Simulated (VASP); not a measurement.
# A few sheets of CrBr2: relaxation and electronic structure, part 3 of 4

Wanted: how a few sheets of CrBr2 relaxes, and what it costs to take an electron out.

VASP 6.6.1; LDA, spin-polarised from a ferromagnetic start; plane waves and PAW (Br, Cr).

Still holding for the runs below: The magnetic state follows from one typed start and may not be the lowest.

So far. Step 3 (Going on with the relaxation): The run ended after 7 ionic steps, 0.005 eV below its first step, once the forces on the free atoms met EDIFFG = -0.03.

## (4) Vacuum level and density of states (continued)

Parts of OUTCAR (step 4):

```text
 Found     16 irreducible k-points:

   k-points           NKPTS =     16   k-points in BZ     NKDIM =     16   number of bands    NBANDS=     44

   NELECT =      40.0000    total number of electrons

 E-fermi :  -1.1784

 spin component 1
 k-point     1 :       0.0000    0.0000    0.0000
  band No.  band energies     occupation
    ...
     20      -2.5442      1.00000
     21      -2.3289      1.00000
     22      -2.3134      1.00000
     23      -1.3086      0.99988
     24      -1.2686      0.99464
     25      -0.5068      0.00000
     26      -0.3964      0.00000
     27       1.2323      0.00000
     28       1.7889      0.00000
     29       1.9749      0.00000
    ...

 k-point     2 :       0.1429    0.0000    0.0000
  band No.  band energies     occupation
    ...
     20      -2.4601      1.00000
     21      -2.1976      1.00000
     22      -2.1685      1.00000
     23      -1.4867      1.00000
     24      -1.4226      1.00000
     25      -0.8526      0.00000
     26      -0.8069      0.00000
     27       1.9680      0.00000
     28       2.3819      0.00000
     29       2.5019      0.00000
    ...

 k-point     3 :       0.2857   -0.0000    0.0000
  band No.  band energies     occupation
    ...
     20      -2.4132      1.00000
     21      -2.1708      1.00000
     22      -2.1239      1.00000
     23      -1.5963      1.00000
     24      -1.4899      1.00000
     25      -1.0246      0.00001
     26      -0.7716      0.00000
     27       2.6529      0.00000
     28       2.7321      0.00000
     29       3.0878      0.00000
    ...

 k-point     4 :       0.4286    0.0000    0.0000
  band No.  band energies     occupation
    ...
     20      -2.5246      1.00000
     21      -2.3376      1.00000
     22      -2.3254      1.00000
     23      -1.3849      1.00000
     24      -1.3386      1.00000
     25      -0.6979      0.00000
     26      -0.5527      0.00000
     27       2.3687      0.00000
     28       2.5293      0.00000
     29       2.6952      0.00000
    ...

  Total       -2.3330114     -2.8993901     -0.1356846      0.3639704     -0.0043589     -0.0089205
  in kB      -11.1335915    -13.8364623     -0.6475139      1.7369387     -0.0208015     -0.0425704
  external PRESSURE =      -8.5391892 kB  Pullay stress =       0.0000000 kB

 POSITION                                       TOTAL-FORCE (eV/Angst)
 -----------------------------------------------------------------------------------
      2.94545      1.44025     16.49741        -0.007782     -0.003805      0.012017
      1.14082      0.55784     13.76184         0.008728      0.004268     -0.025574
      3.62835      1.77418     10.72018        -0.008728     -0.004268      0.025574
      1.82373      0.89176      7.98461         0.007782      0.003805     -0.012017
      5.39345      2.63727     15.13853         0.004500      0.002200     -0.013700
      6.10380      2.98461      9.34349        -0.004500     -0.002200      0.013700
 -----------------------------------------------------------------------------------
    total drift:                                0.000097      0.000047     -0.000059

  FREE ENERGIE OF THE ION-ELECTRON SYSTEM (eV)
  ---------------------------------------------------
  free  energy   TOTEN  =       -31.6996219574 eV

  energy  without entropy=      -31.6995976022  energy(sigma->0) =      -31.69960978

 vacuum level on the upper side and lower side of the slab         3.612         3.612

 total charge
# of ion       s       p       d       tot
------------------------------------------
    1        1.611   3.238   0.025   4.874
    2        1.612   3.232   0.026   4.871
    3        1.612   3.232   0.026   4.871
    4        1.611   3.238   0.025   4.874
    5        0.305   0.350   4.279   4.934
    6        0.305   0.350   4.279   4.934
--------------------------------------------------
tot          7.056  13.640   8.661  29.357

[... 9 parts as in an earlier step ...]

[... 10 further parts left out ...]
```

With spin, VASP writes an ELF for each channel.

This step gave:

* electronic cycles: 26
* Fermi energy: -1.178 eV
* moment of the cell, from the last line of the log: 8.000 μB
* least gap on mesh and path: 0.1710 eV
* least direct gap on mesh and path: 0.3778 eV
* vacuum levels: 3.612, 3.612 eV
* ionisation potentials of the upper and lower face: 4.881, 4.881 eV
* electron affinities of the upper and lower face: 4.710, 4.710 eV

Spin up. The electronic bands at the labelled points (eV, zero at the valence-band top; v1 is the highest filled band, c1 the lowest empty one):

```
          point     v4     v3     v2     v1    c1    c2    c3    c4
              Γ  -1.06  -1.04  -0.04   0.00  0.76  0.87  2.50  3.06
0.54 of the way  -0.83  -0.79  -0.40  -0.31  0.28  0.56  4.11  4.28
              X  -0.86  -0.83  -0.36  -0.27  0.40  0.66  4.51  4.78
0.46 of the way  -1.08  -1.08  -0.08  -0.05  0.68  0.71  3.65  3.70
             A1  -0.86  -0.83  -0.36  -0.27  0.40  0.66  4.51  4.78
0.46 of the way  -1.00  -0.99  -0.24  -0.17  0.27  0.44  4.98  5.14
              Y  -0.94  -0.94  -0.12  -0.12  0.71  0.85  4.00  4.19
0.46 of the way  -0.75  -0.70  -0.48  -0.38  0.71  0.83  3.89  4.13
              Γ  -1.06  -1.04  -0.04   0.00  0.76  0.87  2.50  3.06
```

Of the projections kept (Br, Cr), the largest for each band there; the rest of the weight can lie on other orbitals:

```
point       v4       v3       v2       v1       c1       c2       c3       c4
    Γ  Cr 0.96  Cr 0.95  Cr 0.77  Cr 0.77  Cr 0.68  Cr 0.67  Cr 0.56  Br 0.50
    X  Cr 0.92  Cr 0.91  Cr 0.89  Cr 0.85  Cr 0.79  Cr 0.74  Cr 0.60  Cr 0.57
   A1  Cr 0.92  Cr 0.91  Cr 0.89  Cr 0.85  Cr 0.79  Cr 0.74  Cr 0.60  Cr 0.57
    Y  Cr 0.99  Cr 0.99  Cr 0.83  Cr 0.84  Cr 0.68  Cr 0.66  Cr 0.61  Cr 0.55
    Γ  Cr 0.96  Cr 0.95  Cr 0.77  Cr 0.77  Cr 0.68  Cr 0.67  Cr 0.56  Br 0.50
```

The density of states has structure finer than the step of the table below, so its rows give means over 0.5 eV, whole bins alone (the curve runs from -12.0 to 8.11 eV). Peaks (eV: height): total up -4.13: 5.93, -1.22: 13.1, -0.20: 7.04, 0.50: 6.62; total down -4.20: 5.96, -3.34: 6.49, 1.76: 11.1, 2.54: 8.37; Br s up 3.25: 0.103, 4.03: 0.198, 4.34: 0.136, 4.74: 0.111; Br s down 4.42: 0.148, 4.58: 0.142, 5.13: 0.122, 5.60: 0.102; Br p up -5.14: 2.56, -4.13: 2.82, -3.50: 2.79, -3.18: 2.76.

Means over bins of 0.078 eV. Table of density of states by energy, zero at the valence-band top; means over each step; 7 of 12 lines; values in states/eV/cell:

```
energy (eV)  total up  total down  Br s up  Br s down  Br p up  Br p down  Cr s up
       -7.0         0           0        0          0        0          0        0
       -6.5     0.181           0   9.5e-4          0   0.0747          0   0.0218
       -6.0      2.06       0.992   0.0234    0.00427    0.865      0.446    0.222
       -5.5      3.36        2.59   0.0491     0.0322     1.49       1.21    0.195
       -5.0      3.43        3.68   0.0160     0.0355     1.58       1.78   0.0256
       -4.5      4.17        2.79  0.00987     0.0114     1.95       1.45   0.0173
       -4.0      3.96        4.20   0.0124    0.00531     1.92       2.26   0.0242
       -3.5      4.03        5.20  0.00949    0.00969     2.18       3.00  0.00775
       -3.0      2.42        3.88  0.00425    0.00468     1.44       2.41  0.00108
       -2.5     0.400       0.684   7.3e-4    0.00114    0.254      0.450   9.6e-5
       -2.0    0.0659           0   2.5e-4          0  0.00278          0  0.00121
       -1.5      3.97           0  0.00566          0    0.173          0   0.0290
       -1.0      7.59           0  0.00760          0    0.345          0   0.0497
       -0.5      2.37           0   0.0119          0    0.282          0   0.0289
        0.0      2.38           0   0.0160          0    0.354          0   0.0233
        0.5      3.11      0.0714   0.0403     2.9e-4    0.596    0.00215  0.00269
        1.0     0.514        1.71  0.00226    0.00412    0.131     0.0648   2.0e-4
        1.5         0        5.60        0     0.0153        0      0.126        0
        2.0         0        6.96        0     0.0456        0      0.258        0
        2.5    0.0408        5.65  0.00606     0.0481  0.00129      0.486  0.00515
        3.0     0.242     0.00646   0.0280     1.2e-4   0.0181     5.7e-4   0.0227
        3.5     0.619       0.200   0.0390     0.0192   0.0451    0.00839   0.0560
        4.0      2.48       0.591   0.0991     0.0368    0.186     0.0302    0.304
        4.5      2.56        2.31   0.0904     0.0960    0.271      0.129    0.358
        5.0      2.38        2.61   0.0618     0.0749    0.245      0.180    0.262
        5.5      1.81        2.91   0.0316     0.0787    0.121      0.257   0.0489
        6.0      2.75        2.36   0.0315     0.0413    0.187      0.170   0.0411
        6.5      3.46        2.88   0.0396     0.0305    0.221      0.199   0.0406
        7.0      3.82        3.52   0.0363     0.0355    0.234      0.230   0.0430
        7.5      3.43        3.68   0.0203     0.0275    0.205      0.196   0.0210
```

The planar average of the electrostatic potential oscillates, so the rows of the table below give means over windows of 1 Å about each position, cut where the curve ends. Its maxima inside the range that stand out by 2 % of the span (Å: eV): 8.8: -3.78, 9.9: -3.63, 12.2: 4.23, 14.6: -3.63, 15.6: -3.78. Its minima: 8.0: -7.80, 9.3: -4.31, 10.7: -7.73, 13.8: -7.73, 15.2: -4.31, 16.4: -7.80.

Zero at the Fermi level. Planar average of the electrostatic potential against height; means over each step:

```
height (Å)  planar average of the electrostatic potential (eV)
         0                                                4.79
         1                                                4.79
         2                                                4.79
         3                                                4.79
         4                                                4.79
         5                                                4.79
         6                                                4.68
         7                                                2.00
         8                                               -6.76
         9                                               -4.32
        10                                               -5.01
        11                                               -4.99
        12                                                3.56
        13                                             -0.0383
        14                                               -6.68
        15                                               -4.03
        16                                               -5.95
        17                                               -2.84
        18                                                4.26
        19                                                4.77
        20                                                4.79
        21                                                4.79
        22                                                4.79
        23                                                4.79
        24                                                4.79
```

Density of states in the PAW spheres, an atom over height of the layer and energy from the Fermi level.

Values in states/eV, 22 rows by 6 columns, each cell a mean:
```
0.16 1.02 0.18 0.18 1.02 0.16
0.06 0.45 0.05 0.05 0.45 0.06
0.16 1.66 0.16 0.16 1.66 0.16
0.05 0.92 0.05 0.05 0.92 0.05
0.09 3.88 0.10 0.10 3.88 0.09
0.06 1.64 0.06 0.06 1.64 0.06
0.00 0.11 0.00 0.00 0.11 0.00
0.01 0.00 0.01 0.01 0.00 0.01
0.31 0.05 0.39 0.39 0.05 0.31
0.98 0.23 1.11 1.11 0.23 0.98
1.32 0.45 1.28 1.28 0.45 1.32
1.11 0.57 1.05 1.05 0.57 1.11
1.05 0.62 0.95 0.95 0.62 1.05
0.93 0.62 0.82 0.82 0.62 0.93
0.87 0.42 0.74 0.74 0.42 0.87
0.81 0.47 0.90 0.90 0.47 0.81
0.43 0.33 0.54 0.54 0.33 0.43
0.20 0.18 0.23 0.23 0.18 0.20
0.00 0.00 0.00 0.00 0.00 0.00
0.00 0.00 0.00 0.00 0.00 0.00
0.00 0.00 0.00 0.00 0.00 0.00
0.00 0.00 0.00 0.00 0.00 0.00
```
Columns: height of the layer (Å) from 8 to 16.5 (not evenly spaced); rows upwards: energy from the Fermi level (eV) from -7.9 to 0.5.

Spin down. Electronic bands along the path, in eV, zero at the valence-band top; v1 is the highest filled band, c1 the lowest empty one:

```
          point     v4     v3     v2     v1    c1    c2    c3    c4
              Γ  -2.77  -2.76  -2.76  -2.58  0.95  0.95  1.43  1.53
0.54 of the way  -3.40  -3.35  -3.06  -2.95  1.50  1.55  1.66  1.68
              X  -3.63  -3.46  -3.33  -3.05  1.46  1.53  1.71  1.71
0.46 of the way  -3.61  -3.58  -3.34  -3.13  1.18  1.26  1.70  1.71
             A1  -3.63  -3.46  -3.33  -3.05  1.46  1.53  1.71  1.71
0.46 of the way  -3.48  -3.41  -3.15  -3.13  1.31  1.35  1.83  1.86
              Y  -3.41  -3.29  -3.27  -2.94  0.77  0.78  1.92  1.94
0.46 of the way  -3.16  -3.05  -2.98  -2.59  0.82  0.85  1.84  1.85
              Γ  -2.77  -2.76  -2.76  -2.58  0.95  0.95  1.43  1.53
```

Of the projections kept (Br, Cr), the largest for each band there; the rest of the weight can lie on other orbitals:

```
point       v4       v3       v2       v1       c1       c2       c3       c4
    Γ  Br 0.93  Br 0.97  Br 0.99  Br 0.98  Cr 0.93  Cr 0.94  Cr 0.91  Cr 0.94
    X  Br 0.82  Br 0.78  Br 0.93  Br 0.93  Cr 0.97  Cr 0.98  Cr 0.96  Cr 0.96
   A1  Br 0.82  Br 0.78  Br 0.93  Br 0.93  Cr 0.97  Cr 0.98  Cr 0.96  Cr 0.96
    Y  Br 0.90  Br 0.90  Br 0.90  Br 0.93  Cr 0.90  Cr 0.92  Cr 0.98  Cr 0.99
    Γ  Br 0.93  Br 0.97  Br 0.99  Br 0.98  Cr 0.93  Cr 0.94  Cr 0.91  Cr 0.94
```

Spin density in the ca plane at fractional y = 0.170, with atoms of Br within 0.2 Å of it.

Ten even steps from '0' (-0.02 e/Å³) to '9' (0.31 e/Å³), each cell a mean:
```
00000000000000000000012332100000000000000000
00000000000000000000113773110000000000011100
00000000000000000000114894110000000001111100
00000000000000000000012574210000000001122100
00000000000000000000001232110000000001122100
00000000000000000000000111100000000000112100
00000000000000000000000000000000000000011100
00000000000000000000010000000000001100000000
00000000000000000000111000000000001000000000
00000000000000000000010000000000000001000000
00000000000000000000001111100000000011000000
```
Columns run along c (16.0 Å, from fractional 0.03 to 0.68 of the cell), rows up along a (4.2 Å). Atoms in or near the plane, at fractional coordinates: Br at (0.56, 0.17).

Valence density in the ca plane at fractional y = 0.170, with atoms of Br within 0.2 Å of it. It is the smooth field of the valence electrons, not physical close to the nuclei.

Ten even steps from '0' (0.0 e/Å³) to '9' (1.1 e/Å³), each cell a mean:
```
00000000000000000000001111111100002354210000
00000000000000000000001222222100000111100011
00000000000000000000011333332110000000001123
00000000000000000001122222222100000000011246
00000000000000000013553211111000000000111357
00000000000000000148996310000000001122111234
00000000000000000279799410000000012566421112
00000000000000000279689410000000026989731000
00000000000000000158996210000000038804941000
00000000000000000024553100000000038826941000
00000000000000000001111100000000015999621000
```
Columns run along c (16.0 Å, from fractional 0.03 to 0.68 of the cell), rows up along a (4.2 Å). Atoms in or near the plane, at fractional coordinates: Br at (0.56, 0.17).

Electrostatic potential energy in the ca plane at fractional y = 0.170, with atoms of Br within 0.2 Å of it. With pseudopotentials it is smooth inside the atoms' cores, unlike the true potential.

Values in eV, 6 rows by 16 columns, each cell a mean:
```
  4   4   4   4   4   4   3   1  -5  -4   0   3   1  -4   1   1
  4   4   4   4   4   4   3   1  -9  -8  -1   3   3   2  -1  -4
  4   4   4   4   4   4   1 -12  -5  -2   1   3   3   1  -2  -8
  4   4   4   4   4   3  -9 -50 -13   2   3   3  -3 -16  -2  -1
  4   4   4   4   4   3  -6 -43  -9   2   3   3 -24 -52  -7   2
  4   4   4   4   4   3   2  -4   0   1   2   3 -18 -46  -4   3
```
Columns run along c (16.0 Å, from fractional 0.03 to 0.68 of the cell; values clipped at the 3rd and 97th percentile), rows up along a (4.2 Å). Atoms in or near the plane, at fractional coordinates: Br at (0.56, 0.17).

The map of layer states is cut here 0.5 eV above the Fermi level, so it leaves out the states above that.

The vacuum level lies 4.88 eV above the highest filled level at the upper face; both faces agree, as the slab has next to no dipole.

The program found no field-free point at its default tolerance, but its printed level agrees with the flat part of the planar average.

Wall times in the study that this comes from, which may hold more runs than are used here (VASP, LDA, spin-polarised, CrBr2, 6 atoms, k-mesh 7×7×1, cutoff 300 eV), all on 2 MPI ranks of Intel Xeon 6975P-C (Granite Rapids), shared host:

| run | runs | wall time |
| --- | --- | --- |
| relaxation of atoms | 1 | 85 s |
| SCF, bands and DOS | 1 | 2 min |
| SCF or partial density | 3 | 1.6 to 45 s each |

Unfinished runs aren't counted, among them the first leg of a relaxation that had to be continued: 7.3 min for CrBr2.

[end of part 3 of 4]

[Lines on the potential files, build, host, timing and source positions are cut from VASP's logs without a mark.]

[Logs are printed without paths, hosts, clocks, repeated set-up lines and the standing remarks that a program may print on its own settings, such as how far it seeks lower states.]

[Hosts, paths, dates, database ids (printed as entryN), source tags and the programs' standing remarks are cut or masked in the printed files.]

[In band tables of VASP the shares of atoms and orbitals are scaled to a sum of 1 inside the atoms' spheres.]

[Runs that stopped without an error message from VASP are left out.]
